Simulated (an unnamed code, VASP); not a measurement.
# Cross-check of GeSO between VASP and the unnamed code, part 2 of 2

Wanted: the spread between two codes on one cell, functional and k mesh. The cell is taken from a series of runs on this material, whose earlier steps may have relaxed, scaled, displaced or heated it; both programs get it as it stands.

VASP 6.6.1 and the unnamed code.

So far: The structure; VASP: single point, LDA; the unnamed code: single point, LDA; Side by side; VASP: single point, r2SCAN.

### 6. The unnamed code: single point, r2SCAN

Level of this step: the unnamed code beside VASP: Kohn-Sham DFT, plane waves, r2SCAN (unnamed code).

The same cell, functional and mesh now go to the unnamed code, which takes its cutoff from its data sets.

The cell is taken from a series of runs on this material, whose earlier steps may have relaxed, scaled, displaced or heated it; both programs get it as it stands.

File input.yaml:

```yaml
crystal:
  lattice:
    - [3.1242280959, 0.0, 0.0]
    - [-1.5621140479, 2.7056608982, 0.0]
    - [0.0, 0.0, 27.9]
  atoms:
    - { symbol: Ge, position: [0.0, 0.0, 0.5092491062] }
    - { symbol: O, position: [0.3333333333, 0.6666666667, 0.5417298871] }
    - { symbol: S, position: [0.6666666667, 0.3333333333, 0.4582701129] }
  periodic: [true, true, false]
kpoints:
  mp_grid: { grid: [9, 9, 1] }
  band_path:
    path: [[0.0, 0.0, 0.0], [0.5, 0.0, 0.0], [0.3333333333, 0.3333333333, 0.0]]
    npoints: 1
hamiltonian:
  xc: r2scan
  pseudopotentials: { kind: paw, paw: { folder: soft_1 } }
scf:
  occupations: { method: fixed }
  n_extra_bands: 5
output:
  eigenvalues: true
  forces: true
  stress: true
```

Command:

```
$ dft run input.yaml --threads 4 --pin off --max-ram 17510MiB --backend cpu --events-out ev --progress --plain --runs-dir out
```

Some long numbers in the logs are rounded to 6 decimals here.

Log:

```text
[...]
Crystal: 3 atoms, lattice volume = 235.842 Å³
Basis set: ecut = 500 eV, 5957 PW (Γ), exchange–correlation on 96×96×864 points (64 copies of the dense FFT grid, shifted against one another)
Bands: 18, of which v1, the nominal top of the filled ones, is band 13 counted from 1 (12 counted from 0)
Symmetry: 6 space group operations
[...]
k-point 1: bands = [... 9 lower, -10.0913, -8.5288, -7.2469, -6.2850, -4.4968, -0.5186 (-0.5188°), -0.1121 (-0.1426°), 0.5835, ... 1 higher]
  k-point 2: bands = [... 9 lower, -10.5123, -9.1460, -8.3382, -6.7100, -3.6614, -1.3102 (-1.3102°), 0.5126 (0.5025°), 1.2257, ... 1 higher]
  k-point 11: bands = [... 9 lower, -12.0058, -11.5479, -8.6026, -7.9142, -3.2306, 0.0095, 1.5170, 2.3914, ... 1 higher]
  ° read free of the cell's end (the report's vacuum.weakly_bound_levels)
[key lines of the parts left out:]
SCF converged after 10 iterations
Free energy (F): -5776.573057 eV
Fermi energy:    -6.081863 eV
P = ½ c Tr σ = 2.0214 N/m
```

Elapsed: 6.5 s, on 4 threads of Arm Neoverse V1, shared host; peak memory 0.89 GiB.

### 7. Differences

What differs besides the data sets and the points named for the pairs above, as far as they apply: VASP keeps PBE cores, the unnamed code makes them for the functional; fixed occupations in the unnamed code, narrow Gaussian smearing in VASP; the cutoff is 500 eV in the unnamed code and 580 eV in VASP. Total energies have different zeros and are not compared.

Compared:

```tsv
quantity	unnamed code	VASP	difference
gap on the k mesh (eV)	0.975	0.958	+0.017
```

Forces (eV/Å; atoms numbered as in POSCAR):

```tsv
atom	unnamed code x, y, z	VASP x, y, z
Ge1	0.000, 0.000, -0.079	0.000, 0.000, -0.122
O2	0.000, 0.000, 0.163	0.000, 0.000, 0.193
S3	0.000, 0.000, -0.084	0.000, 0.000, -0.070
```

The forces differ by 18 meV/Å r.m.s., which is 22.7 % of the r.m.s. force of 0.080 eV/Å (both taken over all components). A gap on the mesh is an upper bound, since the band edges may lie between its points. Where the cell holds vacuum, a pressure given here is an average over it and none of the material.

### 8. VASP: single point, LDA, spin-orbit coupling

A single point takes one fixed geometry, so differences don't come from the geometry; what else differs is listed under the comparison.

File INCAR:

```
SYSTEM = GeSO
PREC = Accurate
ENCUT = 520
EDIFF = 1E-06
NELM = 200
ISMEAR = -1
SIGMA = 0.02
LREAL = .FALSE.
ALGO = Normal
GGA = PW92
LNONCOLLINEAR = .TRUE.
MAGMOM = 0 0 0 0 0 0 0 0 0
NBANDS = 38
GGA_COMPAT = .FALSE.
LASPH = .TRUE.
LSORBIT = .TRUE.
LORBIT = 11
LWAVE = .FALSE.
LCHARG = .FALSE.
ISIF = 2
LDIPOL = .TRUE.
IDIPOL = 3
DIPOL = 0.5 0.5 0.503
LVHAR = .TRUE.
EFERMI = MIDGAP
NELMDL = -8
KPAR = 2
```

File POSCAR:

```
GeSO
1.0
    3.1242280959      0.0000000000      0.0000000000
   -1.5621140479      2.7056608982      0.0000000000
    0.0000000000      0.0000000000     27.9000000000
Ge O S
1 1 1
Direct
    0.0000000000      0.0000000000      0.5092491062
    0.3333333333      0.6666666667      0.5417298871
    0.6666666667      0.3333333333      0.4582701129
```

File KPOINTS:

```
Automatic mesh
0
Gamma
9 9 1
0 0 0
```

Potentials, in the order of the species: Ge_d, O and S (LDA family, release 64).

Command:

```
$ mpirun -np 2 vasp_ncl
```

Log:

```text
[banner, memory and clock lines left out]
running    2 mpi-ranks, on    1 nodes
[...]
[... a notice as in an earlier step ...]

 LDA part: xc-table for (Slater(with rela. corr.)+PW92), standard interpolation
 POSCAR, INCAR and KPOINTS ok, starting setup
[...]
entering main loop
       N       E                     dE             d eps       ncg     rms          rms(c)
DAV:   1     0.247532927851E+03    0.24753E+03   -0.11370E+04  1700   0.141E+03
DAV:   2     0.263650747319E+02   -0.22117E+03   -0.20777E+03  1910   0.346E+02
DAV:   3    -0.169405399410E+02   -0.43306E+02   -0.42793E+02  1988   0.154E+02
DAV:   4    -0.189877540503E+02   -0.20472E+01   -0.20299E+01  1912   0.445E+01
[...]
DAV:  25    -0.174645460401E+02   -0.20529E-05   -0.42506E-08  1254   0.107E-03    0.520E-04
DAV:  26    -0.174645472162E+02   -0.11761E-05   -0.20476E-08  1300   0.786E-04    0.235E-04
DAV:  27    -0.174645479148E+02   -0.69859E-06   -0.17147E-08  1208   0.650E-04
   1 F= -.17464548E+02 E0= -.17464548E+02  d E =-.305595E-06  mag=     0.0000    -0.0000     0.0000
```

From OUTCAR (step 8):

```text
  Total        0.1051818      0.1051818     -0.0153528      0.0000000     -0.0000000     -0.0000000
  in kB        0.7145470      0.7145470     -0.1042985      0.0000000     -0.0000000     -0.0000000
  external PRESSURE =       0.4415985 kB  Pullay stress =       0.0000000 kB

 POSITION                                       TOTAL-FORCE (eV/Angst)
 -----------------------------------------------------------------------------------
      0.00000      0.00000     14.20805         0.000000     -0.000000     -0.058680
     -0.00000      1.80377     15.11426        -0.000000      0.000000      0.045905
      1.56211      0.90189     12.78574         0.000000     -0.000000      0.012775
 -----------------------------------------------------------------------------------
    total drift:                                0.000000     -0.000000     -0.001203

  FREE ENERGIE OF THE ION-ELECTRON SYSTEM (eV)
  ---------------------------------------------------
  free  energy   TOTEN  =       -17.4645479148 eV

  energy  without entropy=      -17.4645476092  energy(sigma->0) =      -17.46454776

 magnetization (x)
# of ion       s       p       d       tot
------------------------------------------
    1        0.000   0.000  -0.000  -0.000
    2       -0.000  -0.000   0.000  -0.000
    3        0.000   0.000   0.000   0.000
--------------------------------------------------
tot          0.000  -0.000  -0.000  -0.000

 magnetization (y)
# of ion       s       p       d       tot
------------------------------------------
    1        0.000   0.000   0.000   0.000
    2        0.000   0.000   0.000   0.000
    3        0.000   0.000   0.000   0.000
--------------------------------------------------
tot          0.000   0.000   0.000   0.000

 magnetization (z)
# of ion       s       p       d       tot
------------------------------------------
    1       -0.000   0.000   0.000   0.000
    2        0.000   0.000   0.000   0.000
    3       -0.000   0.000   0.000   0.000
--------------------------------------------------
tot         -0.000   0.000   0.000   0.000

[... 1 part as in an earlier step ...]

[... 2 further parts left out ...]
[key lines of the parts left out:]
E-fermi :  -3.7111
```

### 9. The unnamed code: single point, LDA, spin-orbit coupling

The same cell, functional (in two slightly different forms), mesh and smearing now go to the unnamed code, which takes its cutoff from its data sets.

The cell is taken from a series of runs on this material, whose earlier steps may have relaxed, scaled, displaced or heated it; both programs get it as it stands.

File input.yaml:

```yaml
crystal:
  lattice:
    - [3.1242280959, 0.0, 0.0]
    - [-1.5621140479, 2.7056608982, 0.0]
    - [0.0, 0.0, 27.9]
  atoms:
    - { symbol: Ge, position: [0.0, 0.0, 0.5092491062] }
    - { symbol: O, position: [0.3333333333, 0.6666666667, 0.5417298871] }
    - { symbol: S, position: [0.6666666667, 0.3333333333, 0.4582701129] }
  periodic: [true, true, false]
kpoints:
  mp_grid: { grid: [9, 9, 1] }
  band_path:
    path:
      - [0, 0, 0]
      - [0.5, 0, 0]
      - [0.3333333333333, 0.3333333333333, 0]
      - [0, 0, 0]
    npoints: 10
hamiltonian:
  xc: lda
  pseudopotentials: { kind: paw_fr, paw: { folder: soft_1 }, xc_functional: pbe }
scf:
  occupations: { method: fermi_dirac, width: 0.02 }
  n_extra_bands: 10
magnetization:
  noncollinear: true
  spin_orbit: true
output:
  eigenvalues: true
  forces: true
  stress: true
  write_density: true
  write_potential: true
  elf: true
  volumetric_format: npy
```

Command:

```
$ dft run input.yaml --threads 4 --pin off --max-ram 17510MiB --backend cpu --events-out ev --progress --plain --runs-dir out
```

Log:

```text
[...]
non-collinear run that drives no moment, with spin-orbit: no starting moment large enough to seed its density (crystal.atoms[].spin), no starting occupations that ask for one, no magnetisation constraint and no magnetic field, so the semilocal B_xc is pinned to zero
Crystal: 3 atoms, lattice volume = 235.842 Å³
Basis set: ecut = 420 eV, 4569 PW (Γ)
[...]
k-point 1: bands = [... 22 lower, -7.2681, -7.2618, -6.2838, -6.2838, -5.0196, -4.9933, -1.2018 (-1.2018°), -1.1054 (-1.1054°), ... 6 higher]
  k-point 2: bands = [... 22 lower, -8.2216, -8.2181, -6.6936, -6.6930, -4.1980, -4.1894, -1.9940, -1.8969, ... 6 higher]
  k-point 11: bands = [... 22 lower, -8.4944, -8.4747, -7.8355, -7.8347, -3.7790, -3.7703, -0.6726, -0.5662, ... 6 higher]
  ° read free of the cell's end (the report's vacuum.weakly_bound_levels)
[key lines of the parts left out:]
SCF converged after 10 iterations
Magnetization: |M| = 0.0000 μB,  M = (+0.0000, +0.0000, +0.0000) μB
Free energy (F): -5639.931501 eV
Fermi energy:    -5.829635 eV
P = ½ c Tr σ = 0.0198 N/m
```

It took 23 s on 4 threads of Arm Neoverse V1, shared host; peak memory 1 GiB.

### 10. Differences

What differs besides the data sets and the points named for the pairs above, as far as they apply: spin-orbit coupling enters by fully relativistic files in the unnamed code and inside the spheres in VASP. Total energies have different zeros and are not compared.

Both answers:

```tsv
quantity	unnamed code	VASP	difference
gap on the k mesh (eV)	0.424	0.421	+0.003
```

Forces (eV/Å; atoms numbered as in POSCAR):

```tsv
atom	unnamed code x, y, z	VASP x, y, z
Ge1	0.000, 0.000, 0.003	0.000, 0.000, -0.059
O2	0.000, 0.000, -0.001	0.000, 0.000, 0.046
S3	0.000, 0.000, -0.002	0.000, 0.000, 0.013
```

The forces differ by 26 meV/Å r.m.s., where the r.m.s. force is 0.001 eV/Å in the unnamed code and 0.025 eV/Å in VASP: the atoms lie near their places of rest in the unnamed code, so a percentage would say little (all taken over all components). A gap on the mesh is an upper bound, since the band edges may lie between its points. Where the cell holds vacuum, a pressure given here is an average over it and none of the material.

### 11. What came out

| Property | Result |
| --- | --- |
| r.m.s. force difference (single point, LDA) | 27 meV/Å |
| r.m.s. force difference (single point, r2SCAN) | 18 meV/Å |
| r.m.s. force difference (single point, LDA, spin-orbit coupling) | 26 meV/Å |

**Reading.** The r.m.s. force difference is 27 meV/Å (single point, LDA), beyond the 12 meV/Å picked in this series as the mark of a large difference. What causes the difference of the single point, LDA pair stays open here. What causes the difference of the single point, r2SCAN pair stays open here. What causes the difference of the single point, LDA, spin-orbit coupling pair stays open here. VASP runs on this material, other cells and data sets included, that failed, at least at their first try: single point, r2SCAN (not converged). How closely two codes agree says nothing of how well the functional describes the real material.

[Lines on the potential files, build, host, timing and source positions are cut from VASP's logs without a mark.]

[Logs are printed without paths, hosts, clocks, repeated set-up lines and the standing remarks that a program may print on its own settings, such as how far it seeks lower states.]

[Hosts, paths, dates, database ids (printed as entryN), source tags and the programs' standing remarks are cut or masked in the printed files.]

[VASP runs that did not converge can be left out without a line of their own.]
